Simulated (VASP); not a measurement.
# How biaxial strain in the (111) plane changes Au

How do stress and energy of Au follow biaxial strain in the (111) plane?

Method: PBEsol; plane waves and PAW (Au), in the first sound run; inputs show where later runs differ, in VASP 6.6.1.

Report form: the programs' logs are mostly left out.

### Step 1. Starting point

It takes space group Fm-3m (No. 225, cubic). Conventional cell: a = 4.080 Å, b = 4.080 Å, c = 4.080 Å, α = 90.00°, β = 90.00°, γ = 90.00°. Nearest to Au lie 12 Au at 2.88 Å.

Structure file:

```xyz
1
Lattice="0.0000 2.0400 2.0400 2.0400 0.0000 2.0400 2.0400 2.0400 0.0000" Properties=species:S:1:pos:R:3 pbc="T T T"
Au    0.0000    0.0000    0.0000
```

### Step 2. Relax the crystal, PBEsol

The series starts from the cell that this level prefers, so that zero strain is near zero stress.

Level: PBEsol; plane waves and PAW (Au).

File INCAR:

```
SYSTEM = Au
PREC = Accurate
ENCUT = 450
EDIFF = 1E-07
NELM = 120
ISMEAR = 1
SIGMA = 0.15
LREAL = .FALSE.
ALGO = Normal
GGA = PS
NBANDS = 11
LASPH = .TRUE.
LORBIT = 11
LWAVE = .FALSE.
LCHARG = .FALSE.
KPAR = 8
IBRION = 2
NSW = 40
ISIF = 3
EDIFFG = -0.005
POTIM = 0.4
```

File POSCAR:

```
Au
1.0
    0.0000000000      2.0400000000      2.0400000000
    2.0400000000      0.0000000000      2.0400000000
    2.0400000000      2.0400000000      0.0000000000
Au
1
Direct
    0.0000000000      0.0000000000      0.0000000000
```

File KPOINTS:

```
Automatic mesh
0
Gamma
25 25 25
0 0 0
```

PAW data sets: Au (PBE family, release 64).

Run with:

```console
> mpirun -np 8 vasp_std
```

Elapsed: 9 s, on 8 MPI ranks of Intel Xeon 6975P-C (Granite Rapids), shared host; peak memory 1.4 GiB; 67 s of CPU time.

This run gave:

- energy(sigma→0) of the program: -3.9223 eV
- stress, compression positive: 0.00 along [111], 0.00 across it (mean), GPa
- volume: 16.992 Å³
- ionic steps: 3

### Step 3. Strain along the normal, PBEsol

One member in full: the plane is strained by -2 %, and the strain along the normal is moved by secant steps until the normal stress is under 0.012 GPa or five steps are spent; the atoms relax at each step.

This step took 3 runs, each at a new trial strain with the atoms of the one before; the last is shown.

Level: PBEsol; plane waves and PAW (Au).

Changes to INCAR since step 2:

```diff
@@ -15,7 +15,7 @@
 LCHARG = .FALSE.
-KPAR = 8
-IBRION = 2
-NSW = 40
-ISIF = 3
-EDIFFG = -0.005
-POTIM = 0.4
+KPAR = 2
+IBRION = 1
+NSW = 25
+ISIF = 2
+EDIFFG = -0.004
+POTIM = 0.3
```

File POSCAR:

```
Au
1.0
    0.0670057010      2.0667170770      2.0667170770
    2.0667170770      0.0670057010      2.0667170770
    2.0667170770      2.0667170770      0.0670057010
Au
1
Direct
    0.0000000000      0.0000000000      0.0000000000
```

KPOINTS is that of step 2.

Run with:

```console
> mpirun -np 2 vasp_std
```

Elapsed: 33 s, on 2 MPI ranks; peak memory 0.61 GiB; 63 s of CPU time.

Read from the output:

```
energy(sigma→0) of the program : -3.9164 eV
stress, compression positive   : 0.01 along [111], 3.97 across it (mean), GPa
ionic steps                    : 1
```

### Step 4. The whole series

The other members went through these steps as far as the tables show, with the same cutoff and, step by step, the same mesh; 26 runs are not shown. The session took 0.49 core hours (wall time by ranks) on a shared machine.

| in-plane strain (%) | strain along the normal (%) | in-plane stress, tension positive (GPa) | energy above the unstrained row, extrapolated to no smearing (meV/atom) |
| --- | --- | --- | --- |
| -2.000 | 2.926 | -3.969 | 5.885 |
| -1.500 | 2.306 | ? | ? |
| -1.000 | 1.667 | -1.180 | 0.552 |
| -0.500 | 0.918 | -0.299 | -0.009 |
| 0 | 0.000 | -0.007 | 0.000 |
| 0.500 | -0.888 | 0.215 | -0.037 |
| 1.000 | -1.591 | 0.799 | 0.291 |
| 1.500 | -2.187 | 1.565 | 1.491 |
| 2.000 | -2.754 | 2.304 | 3.536 |

### Step 5. Stress from the known rows

Fitting a parabola to the 8 known rows (e: strain in %) gives stress = − 0.2124 e² + 1.399 e + 0.004910 in GPa; the residuals are 0.35 GPa r.m.s.

For the withheld row, e = -1.5, the fit gives -2.571 GPa.

### Step 6. Checking the prediction

The calculation gives -2.488 GPa, so the prediction is 0.083 GPa too low, within twice the residual of the fit.

A cubic through all rows gives a slope of stress over strain of 81 GPa at zero strain, with a standard error of 10 GPa, and the curvature of the energy gives 45 GPa for the same modulus. The stress scatters too much for these rows to fix the modulus or the ratio of the strains; the cause was not tested.

### Step 7. What came out

```
error of the predicted stress : -0.083 GPa
biaxial modulus               : not fixed by these rows
```

These are static values: temperature and zero-point motion are left out. In a metal the slopes also depend on mesh and smearing, which were held through the series.

### A fault in the set-up: too coarse a k mesh for gold's stiffness

The series has a 25×25×25 mesh. That is ample for the volume, but this strain is nearly a pure shear, against which gold is soft. The stresses are then so small that the error of sampling the Fermi surface, which changes as the strain moves states across it, is as large as they are.

The reruns have denser meshes. Each takes two single points, with the unstrained crystal stretched and compressed by 1 % along the normal alone. Their stresses along and across it give the cubic crystal's bulk modulus B and its shear modulus G for that direction, and the biaxial modulus is 18BG/(3B + 4G). Changes from the first run's INCAR to the rerun's:

```diff
-KPAR = 2
-IBRION = 1
-NSW = 25
-EDIFFG = -0.004
-POTIM = 0.3
```

The rerun's KPOINTS:

```
Automatic mesh
0
Gamma
56 56 56
0 0 0
```

KPAR sets how the ranks divide the work, and VASP may round the number of bands up to suit it. Started by `mpirun -np 2 vasp_std`, the last run ends with:

```text
DAV:   9    -0.392286418678E+01    0.16213E-04   -0.93956E-06448608   0.277E-02    0.108E-02
DAV:  10    -0.392286708747E+01   -0.29007E-05   -0.11699E-06454716   0.849E-03    0.122E-03
DAV:  11    -0.392286710719E+01   -0.19723E-07   -0.65381E-08308200   0.210E-03
   1 F= -.39228671E+01 E0= -.39228548E+01  d E =-.368794E-04
```

The runs side by side (the first runs are the series' rows at ±1 %):

| run | k mesh | biaxial modulus (GPa) | ratio of the strains | wall time |
| --- | --- | --- | --- | --- |
| first runs | 25×25×25 | 99 | -1.63 | 64 s on 2 ranks, 2 runs |
| the same again | 25×25×25 | 99 | -1.63 | 82 s on 2 ranks, 2 runs |
| test | 32×32×32 | 219 | -1.17 | 2 min on 2 ranks, 2 runs |
| test | 38×38×38 | 176 | -1.33 | 4 min on 2 ranks, 2 runs |
| test | 44×44×44 | 153 | -1.42 | 6.2 min on 2 ranks, 2 runs |
| test | 50×50×50 | 146 | -1.45 | 14 min on 2 ranks, 2 runs |
| rerun | 56×56×56 | 154 | -1.41 | 26 min on 2 ranks, 2 runs |

The last three rows agree within 0.04 in the ratio of the strains and 9 GPa, so the tabulated values have converged to about that. The first runs were on 2 MPI ranks of Intel Xeon 6975P-C (Granite Rapids), shared host. The later ones used another build of VASP 6.6.1, on AMD EPYC (Zen 3 and Zen 4) in virtual machines on shared hosts, so their times compare only roughly.

The biaxial modulus goes from 99 to 154 GPa (+56.0 %) and the ratio of the strains goes from -1.63 to -1.41 (-13.3 %). The stresses and energies of the first series, and any modulus or ratio taken from them, are spoilt by the mesh and aren't gold's.

Each row was also run again on the 56×56×56 mesh, with its free strain moved until the stress in that direction was at most 0.007 GPa (24 single points, 6.4 core hours). Stresses are along the imposed strain, tension positive, and energies are above the row of zero strain:

| imposed strain (%) | free strain, first (%) | again | stress, first (GPa) | again | energy, first (meV/atom) | again |
| --- | --- | --- | --- | --- | --- | --- |
| -2.00 | 2.93 | 2.82 | -3.97 | -4.15 | 5.88 | 8.22 |
| -1.50 | 2.31 | 2.10 | -2.49 | -2.98 | 2.45 | 4.36 |
| -1.00 | 1.67 | 1.41 | -1.18 | -1.84 | 0.55 | 1.76 |
| -0.50 | 0.92 | 0.73 | -0.30 | -0.83 | -0.01 | 0.40 |
| 0.00 | 0.00 | 0.01 | -0.01 | -0.01 | 0.00 | 0.00 |
| 0.50 | -0.89 | -0.69 | 0.22 | 0.72 | -0.04 | 0.33 |
| 1.00 | -1.59 | -1.35 | 0.80 | 1.44 | 0.29 | 1.41 |
| 1.50 | -2.19 | -2.00 | 1.56 | 2.10 | 1.49 | 3.30 |
| 2.00 | -2.75 | -2.66 | 2.30 | 2.63 | 3.54 | 5.85 |

[Lines on the potential files, build, host, timing and source positions are cut from VASP's logs without a mark.]

[Logs are printed without paths, hosts, clocks, repeated set-up lines and the standing remarks that a program may print on its own settings, such as how far it seeks lower states.]

[Hosts, paths, dates, database ids (printed as entryN), source tags and the programs' standing remarks are cut or masked in the printed files.]

[In band tables of VASP the shares of atoms and orbitals are scaled to a sum of 1 inside the atoms' spheres.]
